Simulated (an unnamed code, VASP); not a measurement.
# Cu2O (Cuprite) in two plane-wave programs, part 3 of 3

One calculation is typed for both programs; each brings its own data sets. How far apart do they land? The cell is taken from a series of runs on this material, whose earlier steps may have relaxed, scaled, displaced or heated it; both programs get it as it stands.

VASP 6.6.1 and the unnamed code.

So far: Set-up; VASP: zone-centre phonons, LDA.

### Step 3. The unnamed code: zone-centre phonons, LDA

Level of this step: the unnamed code beside VASP: Kohn-Sham DFT, plane waves, LDA (unnamed code).

The unnamed code runs on its PAW soft_1 files.

The same cell, functional (in two slightly different forms) and mesh now go to the unnamed code, which takes its cutoff from its data sets.

input.yaml

```yaml
crystal:
  lattice:
    - [4.1085071577, 0.0, 0.0]
    - [0.0, 4.1085071577, 0.0]
    - [0.0, 0.0, 4.1085071577]
  atoms:
    - { symbol: O, position: [0.0, 0.0, 0.0] }
    - { symbol: O, position: [0.5, 0.5, 0.5] }
    - { symbol: Cu, position: [0.25, 0.25, 0.25] }
    - { symbol: Cu, position: [0.25, 0.75, 0.75] }
    - { symbol: Cu, position: [0.75, 0.75, 0.25] }
    - { symbol: Cu, position: [0.75, 0.25, 0.75] }
kpoints:
  mp_grid: { grid: [8, 8, 8] }
hamiltonian:
  xc: lda
  pseudopotentials: { kind: paw, paw: { folder: soft_1 }, xc_functional: pbe }
scf:
  occupations: { method: fixed }
output:
  eigenvalues: true
phonons:
  method: dfpt
  dielectric: true
  rigid_motions: translations
```

On the command line:

```sh
$ dft run input.yaml --threads 8 --pin off --max-ram 16384MiB --backend cpu --events-out ev --progress --plain --runs-dir out
```

Numbers of over 12 decimals in the logs are rounded to 6 here.

Log:

```text
Engine: dft, x86_64-unknown-linux-gnu
Pseudopotentials: kind: paw
Pseudopotential: O, paw, valence charge 6, recommended cutoff 420 eV (normal), soft_1/O.paw
Pseudopotential: Cu, paw, valence charge 19, recommended cutoff 420 eV (normal), soft_1/Cu.paw
Functional definition: SPW92
  exchange = slater_x
  correlation = pw_c
Crystal: 6 atoms, lattice volume = 69.351 Å³
Basis set: ecut = 420 eV, 1357 PW (Γ), exchange–correlation on 60×60×60 points (8 copies of the dense FFT grid, shifted against one another)
Bands: 53, of which v1, the nominal top of the filled ones, is band 44 counted from 1 (43 counted from 0)
Symmetry: 48 space group operations
k-points: 150 of 512 (irreducible under 2 space group operations, time reversal used)
Non-local potential: O, projectors of the file, l = 0: 2, l = 1: 2, l = 2: 1
Non-local potential: Cu, projectors of the file, l = 0: 3, l = 1: 2, l = 2: 3, l = 3: 1
PAW form: soft (Blöchl's): semilocal exchange-correlation on the pseudo side does not see the compensation charge
PAW frozen core: O, regenerated for the run's functional, and the local potential with it (the file was generated under x = pbe(κ = 0.804, μ = 0.219515), c = pbe(β = 0.066725))
PAW frozen core: Cu, regenerated for the run's functional, and the local potential with it (the file was generated under x = pbe(κ = 0.804, μ = 0.219515), c = pbe(β = 0.066725))
PAW one-centre angular grid: O, 110 points (default); XC on 64 Gauss nodes
PAW one-centre angular grid: Cu, 590 points (default); XC on 64 Gauss nodes
Initial density: superposition of atomic densities (chi_scale 0.1, normalization cell, long waves kept (reshape's long-wave potential 0.00 eV rms))
Initial wavefunctions: pseudopotential atomic-orbital guess
Functional: x = slater, c = lda
SCF iter   1: F=—  HF=-27330.999353 eV  |F-HF|=—  |Δ(HF+E_count)|=         —  Δρ=9.86e-2  dr2=3.30e0  ethr=3.10e-3  ⟨swp⟩=4.0  Hψ=21474  notcnv=0  defer=795
preconditioner: auto → Resta (q_TF=auto, 2.839 Å⁻¹)  ε∞=11.1  [insulator: Δε(μ)=0.109 eV  Ē_g=10.494 eV  n_scr=26 (ndim 8)  ℏωp=33.4 eV  f_vac=0.000  ε∞_Penn≈11.1]
SCF iter   2: F=—  HF=-27330.741868 eV  |F-HF|=—  |Δ(HF+E_count)|=   2.57e-1  Δρ=2.86e-2  dr2=2.21e-1  ethr=3.10e-3  ⟨swp⟩=2.0  Hψ=13500  notcnv=0  defer=853
SCF iter   3: F=—  HF=-27330.724749 eV  |F-HF|=—  |Δ(HF+E_count)|=   1.71e-2  Δρ=4.68e-2  dr2=8.01e-1  ethr=2.51e-4  ⟨swp⟩=2.0  Hψ=14538  notcnv=0  defer=928
SCF iter   4: F=—  HF=-27330.590736 eV  |F-HF|=—  |Δ(HF+E_count)|=   1.34e-1  Δρ=4.39e-3  dr2=8.46e-3  ethr=2.51e-4  ⟨swp⟩=2.9  Hψ=15951  notcnv=0  defer=1009
SCF iter   5: F=—  HF=-27330.585640 eV  |F-HF|=—  |Δ(HF+E_count)|=   5.10e-3  Δρ=2.36e-3  dr2=2.53e-3  ethr=9.61e-6  ⟨swp⟩=2.0  Hψ=14141  notcnv=0  defer=1033
SCF iter   6: F=—  HF=-27330.588422 eV  |F-HF|=—  |Δ(HF+E_count)|=   2.78e-3  Δρ=8.90e-4  dr2=5.30e-4  ethr=2.87e-6  ⟨swp⟩=2.0  Hψ=11712  notcnv=0  defer=1033
SCF iter   7: F=—  HF=-27330.588345 eV  |F-HF|=—  |Δ(HF+E_count)|=   7.70e-5  Δρ=2.87e-4  dr2=4.00e-5  ethr=6.02e-7  ⟨swp⟩=1.8  Hψ=7955  notcnv=0  defer=513
SCF iter   8: F=—  HF=-27330.588351 eV  |F-HF|=—  |Δ(HF+E_count)|=   6.31e-6  Δρ=6.43e-5  dr2=1.88e-6  ethr=4.54e-8  ⟨swp⟩=2.1  Hψ=9726  notcnv=0  defer=452
SCF iter   9: F=—  HF=-27330.588349 eV  |F-HF|=—  |Δ(HF+E_count)|=   2.47e-6  Δρ=8.03e-6  dr2=4.14e-8  ethr=2.13e-9  ⟨swp⟩=2.0  Hψ=9539  notcnv=0  defer=452
SCF iter  10: F=—  HF=-27330.588349 eV  |F-HF|=—  |Δ(HF+E_count)|=   3.37e-9  Δρ=2.35e-6  dr2=3.72e-9  ethr=4.70e-11  ⟨swp⟩=2.0  Hψ=10443  notcnv=0  defer=452
SCF iter  11: F=—  HF=-27330.588349 eV  |F-HF|=—  |Δ(HF+E_count)|=  2.55e-11  Δρ=4.24e-7  dr2=1.01e-10  ethr=4.23e-12  ⟨swp⟩=2.6  Hψ=11147  notcnv=0  defer=452
SCF iter  12: F=-27330.588349 eV  HF=-27330.588349 eV  |F-HF|=7.28e-12  |Δ(HF+E_count)|=  3.64e-12  Δρ=8.64e-8  dr2=2.64e-12  ethr=1.00e-12  ⟨swp⟩=10.7  Hψ=38953  notcnv=0
SCF 1 converged in 12 iterations: F = -27330.588349 eV  dr2 = 2.64e-12
  greatest PAW one-centre occupation: 1.000 electrons in one spin orbital (limit 2), on the Cu atom at site 5 (counted from 0), in its partial waves of l = 0
DFPT response loops at Γ: preconditioner auto → Resta (q_TF=auto, 2.839 Å⁻¹)  ε∞=8.6 (no band partly filled); β = 1.00, the filter's whole step (`scf.mixing.beta` (0.50) is not read by the response loops at its default; to damp them type it under 1.00, their step now; it binds the ground state too); Broyden in place of MSR1
── the response to a field inside a basis, on 12×12×12 k-points: an SCF that follows is theirs, and a resumed run solves both again ──
Bands: 45, of which v1, the nominal top of the filled ones, is band 44 counted from 1 (43 counted from 0)
k-points: 56
Initial density: handed on by an earlier stage of this run
Initial wavefunctions: pseudopotential atomic-orbital guess (no wavefunctions were taken with the density)
Eigensolver: Dense (56 Hₖ)
SCF iter   1: F=—  HF=-27330.526689 eV  |F-HF|=—  |Δ(HF+E_count)|=         —  Δρ=3.36e-4  dr2=1.96e-5  ethr=1.00e-1
preconditioner: auto → Resta (q_TF=auto, 2.839 Å⁻¹)  ε∞=26.0  [insulator: Δε(μ)=0.832 eV  Ē_g=6.678 eV  n_scr=26 (ndim 8)  ℏωp=33.4 eV  f_vac=0.007  ε∞_Penn≈26.0]
SCF iter   2: F=—  HF=-27330.526703 eV  |F-HF|=—  |Δ(HF+E_count)|=   1.43e-5  Δρ=5.73e-4  dr2=1.18e-4  ethr=2.23e-8
SCF iter   3: F=—  HF=-27330.526706 eV  |F-HF|=—  |Δ(HF+E_count)|=   2.71e-6  Δρ=2.19e-4  dr2=1.47e-5  ethr=2.23e-8
SCF iter   4: F=—  HF=-27330.526688 eV  |F-HF|=—  |Δ(HF+E_count)|=   1.82e-5  Δρ=4.17e-5  dr2=3.83e-7  ethr=1.67e-8
SCF iter   5: F=—  HF=-27330.526690 eV  |F-HF|=—  |Δ(HF+E_count)|=   1.68e-6  Δρ=2.57e-5  dr2=1.42e-7  ethr=4.35e-10
SCF iter   6: F=-27330.526690 eV  HF=-27330.526690 eV  |F-HF|=1.50e-8  |Δ(HF+E_count)|=   4.23e-7  Δρ=8.62e-6  dr2=3.65e-8  ethr=1.61e-10
SCF 1 converged in 6 iterations: F = -27330.526690 eV  dr2 = 3.65e-8
DFPT response loops at Γ: preconditioner auto → Resta (q_TF=auto, 2.839 Å⁻¹)  ε∞=8.5 (no band partly filled); β = 1.00, the filter's whole step (`scf.mixing.beta` (0.50) is not read by the response loops at its default; to damp them type it under 1.00, their step now; it binds the ground state too); Broyden in place of MSR1
WARN: field response: ε∞ stands inside a basis, on 12×12×12 points; the force constants stand on the 8×8×8 k-mesh, whose period is 8.13 times the interband length at k = (0.0000, 0.0000, 0.0000), direct gap 0.811 eV, under 14: take them and everything formed from them as unconverged, and compare with a denser kpoints.mp_grid
SCF converged after 12 iterations
Free energy (F): -27330.588349 eV
Harris-Foulkes:  -27330.588349 eV  (|F-HF|=7.28e-12)
Internal energy: -27330.588349 eV  (E = F + TS)
E sigma→0 (E₀):  -27330.588349 eV
Fermi energy:    12.238852 eV
--- Per-component energies (eV) ---
  E_band       = -1744.746483
  E_kinetic    = 1387.396397
  E_local      = -20796.810720  (includes V_loc(G=0)·N_el)
  E_nonlocal   = 3700.778935
  E_hartree    = 8785.715593
  E_xc         = -412.687736
  E_vxc        = -533.454665  (∫ρ·V_xc dr)
  E_paw        = -7295.015315  (= ΣΔE_a)
  E_vpaw       = -3074.092282  (= ΣTr[D̂ρ^β])
  E_aug_tail   = 0.004542  (compensation charges beyond the density's cutoff)
  E_ewald      = -12701.962532
  E_core_change = 1.992487  (= ΣΔE_core)
  E_smearing   = -0.000000  (= −TS)
  E_closure    = -0.000000  (closes the sum)
  Σ components = -27330.588349   (vs F -27330.588349, Δ=0.00e0)
--- Band table (eV; the first three rows and the last of 150) ---
  k-point 0: bands = [... 40 lower, 10.4119, 12.2389, 12.2389, 12.2389, 13.0494, 13.0494, 13.0598, 20.7573, ... 5 higher]
  k-point 1: bands = [... 40 lower, 10.3932, 11.4338, 12.1922, 12.1922, 13.1989, 13.3507, 13.9213, 20.3906, ... 5 higher]
  k-point 2: bands = [... 40 lower, 10.4184, 10.5438, 12.0581, 12.0581, 13.5944, 14.1103, 14.8646, 19.3600, ... 5 higher]
  k-point 149: bands = [... 40 lower, 11.1108, 11.5757, 11.5757, 11.5757, 14.4821, 14.4821, 14.4821, 17.4766, ... 5 higher]
--- Phonons (Γ-DFPT): 2 representative perturbations + reference, on 150 of 512 k-points (Σ response iterations 8) ---
  k mesh reduced under 2 symmetry operations, with k and −k counted as one. Each operation leaves every solved perturbation unchanged. A smaller set is not considered because the run solves the response to a homogeneous field
  ASR residual: 4.897e-5 → 0.000e0 eV/Å²; symmetrization residual: 1.344e-6 eV/Å²
  ASR residual per site (eV/Å²): 4.90e-5 4.90e-5 1.46e-5 1.46e-5 1.46e-5 1.46e-5
  Γ frequencies (cm⁻¹): 0.00 0.00 0.00 57.33 57.33 57.33 88.03 88.03 145.27 145.27 145.27 403.37 597.24 597.24 597.24 730.43 730.43 730.43
  ε∞ (high-frequency dielectric tensor):
       10.645409    -0.000000    -0.000000
       -0.000000    10.645409     0.000000
       -0.000000     0.000000    10.645409
  ε⁰ (static dielectric tensor: ions relaxed, cell fixed):
       11.854714     0.000000     0.000000
        0.000000    11.854714    -0.000000
        0.000000    -0.000000    11.854714
  ε⁰ − ε∞ (ionic part):
        1.209305     0.000000     0.000000
        0.000000     1.209305    -0.000000
        0.000000    -0.000000     1.209305
  softest optical mode at Γ: 57.33 cm⁻¹; the repairs (sum rule, projections) moved no ω² at Γ by more than (1.12 cm⁻¹)²
  Born effective charges Z* (e; rows j = field, columns β = displacement):
    site 0:
        -1.72872    0.00000    0.00000
         0.00000   -1.72872    0.00000
         0.00000    0.00000   -1.72872
    site 1:
        -1.72872    0.00000    0.00000
         0.00000   -1.72872   -0.00000
         0.00000    0.00000   -1.72872
    site 2:
         0.86436    0.34382    0.34382
         0.34382    0.86436    0.34382
         0.34382    0.34382    0.86436
    site 3:
         0.86436   -0.34382   -0.34382
        -0.34382    0.86436    0.34382
        -0.34382    0.34382    0.86436
    site 4:
         0.86436    0.34382   -0.34382
         0.34382    0.86436   -0.34382
        -0.34382   -0.34382    0.86436
    site 5:
[...]
Z* charge neutrality: 2.406e-3 e pre-enforcement
  solved inside a basis spanned on kpoints, on 12×12×12 k-points transformed towards the longest dipole: ε∞ is read to err by 4.2e-2, Z* by 2.0e-2 e (field_mesh: kpoints solves on kpoints); Z* is corrected for what the basis lacks
  optical modes at Γ without the LO–TO term, one row a degenerate level:
      ω (cm⁻¹)  modes    IR ((D/Å)²/amu)
[...]
optical modes at Γ + LO–TO along q̂ = [1.0000, 0.0000, 0.0000]:
      ω (cm⁻¹)  modes    IR ((D/Å)²/amu)
[...]
optical modes at Γ + LO–TO along q̂ = [0.0000, 1.0000, 0.0000]:
      ω (cm⁻¹)  modes    IR ((D/Å)²/amu)
[...]
optical modes at Γ + LO–TO along q̂ = [0.0000, 0.0000, 1.0000]:
      ω (cm⁻¹)  modes    IR ((D/Å)²/amu)
         57.33      3             0.0000
         88.03      2             0.0000
        145.27      2             0.9005
        149.46      1             0.4051
        403.37      1             0.0000
        597.24      3             0.0000
        730.43      2            19.1939
        749.21      1             9.6422
```

Wall time 55 s (8 threads of AMD EPYC 7B13 (Zen 3), shared host); peak memory 2.4 GiB.

### Step 4. Comparison

Known differences besides the potentials themselves: the two LDA forms differ slightly; fixed occupations in the unnamed code, narrow Gaussian smearing in VASP; VASP's response is taken on the typed mesh, the unnamed code refines its own for the field response alone; the data sets hold 88 valence electrons in the unnamed code (on its PAW soft_1 files) and 56 in VASP; the cutoff is 420 eV in the unnamed code and 600 eV in VASP; VASP's log shows a relativistic correction to its local exchange, the unnamed code's none. Total energies have different zeros and are not compared.

The two programs side by side:

```tsv
quantity	unnamed code	VASP	difference
ε∞ xx	10.65	11.65	-8.60 %
ε∞ yy	10.65	11.65	-8.60 %
ε∞ zz	10.65	11.65	-8.60 %
Born charge of O1 (mean of the diagonal) (e)	-1.73	-1.82	+0.09
Born charge of Cu3 (mean of the diagonal) (e)	0.86	0.91	-0.05
optical mode 1 to 3 (cm⁻¹)	57.3	52.4	+9.35 %
optical mode 4 to 5 (cm⁻¹)	88.0	85.2	+3.29 %
optical mode 6 to 8 (cm⁻¹)	145.3	140.0	+3.76 %
optical mode 9 (cm⁻¹)	403.4	415.5	-2.93 %
optical mode 10 to 12 (cm⁻¹)	597.2	610.8	-2.21 %
optical mode 13 to 15 (cm⁻¹)	730.4	749.4	-2.53 %
```

Modes are paired by rising frequency, not by their patterns, so a pair may set unlike modes beside each other; they are those without the splitting of longitudinal modes.

### Step 5. Results

| Item | Value |
| --- | --- |
| difference in ε∞ xx (zone-centre phonons, LDA) | -8.6 % |
| difference in optical mode 1 to 3 (zone-centre phonons, LDA) | +9.4 % |

**Reading.** The difference in ε∞ xx is -8.6 % (zone-centre phonons, LDA), beyond the 5 % picked in this series as the mark of a large difference. The data sets hold unlike numbers of valence electrons (88 in the unnamed code and 56 in VASP), so part of the differences may come from the potentials. Among the rows given in per cent, the largest difference of the zone-centre phonons, LDA pair is in optical mode 1 to 3, +9.4 %. What causes the difference of the zone-centre phonons, LDA pair stays open here. Such differences can come from data sets, numerical settings and the points named under the comparisons, not from the functional's error against experiment.

### Going back: too coarse a k mesh for the dielectric tensor

The run discussed here is from an earlier part, so its input isn't shown above.

The dielectric tensor of VASP's phonon run of Cu2O at LDA comes from a 8×8×8 mesh. It converges far more slowly with the k mesh than the energy does, because the transitions with the least energy weigh most and often lie in a small part of the zone. VASP doesn't warn of that, so only denser meshes can show it.

The rerun has a denser mesh (without the modes, to save time). Changes to INCAR:

```diff
-IBRION = 8
-KPAR = 2
+KPAR = 4
```

KPOINTS:

```
Automatic mesh
0
Gamma
24 24 24
0 0 0
```

KPAR shares the k points among the ranks and VASP rounds the bands to 40 for these ranks. The runs side by side:

| run | k mesh | ε∞ xx | Born charge xx of the first O (e) |
| --- | --- | --- | --- |
| first run | 8×8×8 | 11.647 | -1.821 |
| the same again | 8×8×8 | 11.647 | -1.821 |
| test | 12×12×12 | 10.709 | -1.753 |
| test | 16×16×16 | 10.475 | -1.739 |
| rerun | 24×24×24 | 10.383 | -1.735 |

The last two rows agree within 0.093 in ε∞ and 0.005 e, so these results are converged in this setting to about that. The first run was on 2 MPI ranks of AMD EPYC 7571, shared host. The new runs used another build of VASP 6.6.1, on 32 MPI ranks of AMD EPYC (Zen 3) in a virtual machine, shared host.

ε∞ xx goes from 11.647 to 10.383 (-10.8 %) and the Born charge xx of the first O goes from -1.821 to -1.735 e (-4.7 %). These values supersede the first ones. Other numbers and conclusions above still rest on the first settings, and may be off too.

Beside the unnamed code, whose run is unchanged and keeps its own mesh (differences are the unnamed code less VASP):

| quantity | unnamed code | VASP, first | VASP, rerun | difference, first | difference, rerun |
| --- | --- | --- | --- | --- | --- |
| ε∞ xx | 10.645 | 11.647 | 10.383 | -1.001 | +0.262 |
| mean Born charge of the first O (e) | -1.729 | -1.821 | -1.735 | +0.092 | +0.006 |
| mean Born charge of the first Cu (e) | 0.864 | 0.910 | 0.867 | -0.046 | -0.003 |

The rerun lies closer to the unnamed code in every row, so VASP's set-up was at least part of the first difference there.

[Lines on the potential files, build, host, timing and source positions are cut from VASP's logs without a mark.]

[Logs are printed without paths, hosts, clocks, repeated set-up lines and the standing remarks that a program may print on its own settings, such as how far it seeks lower states.]

[Hosts, paths, dates, database ids (printed as entryN), source tags and the programs' standing remarks are cut or masked in the printed files.]

[VASP runs that did not converge can be left out without a line of their own.]
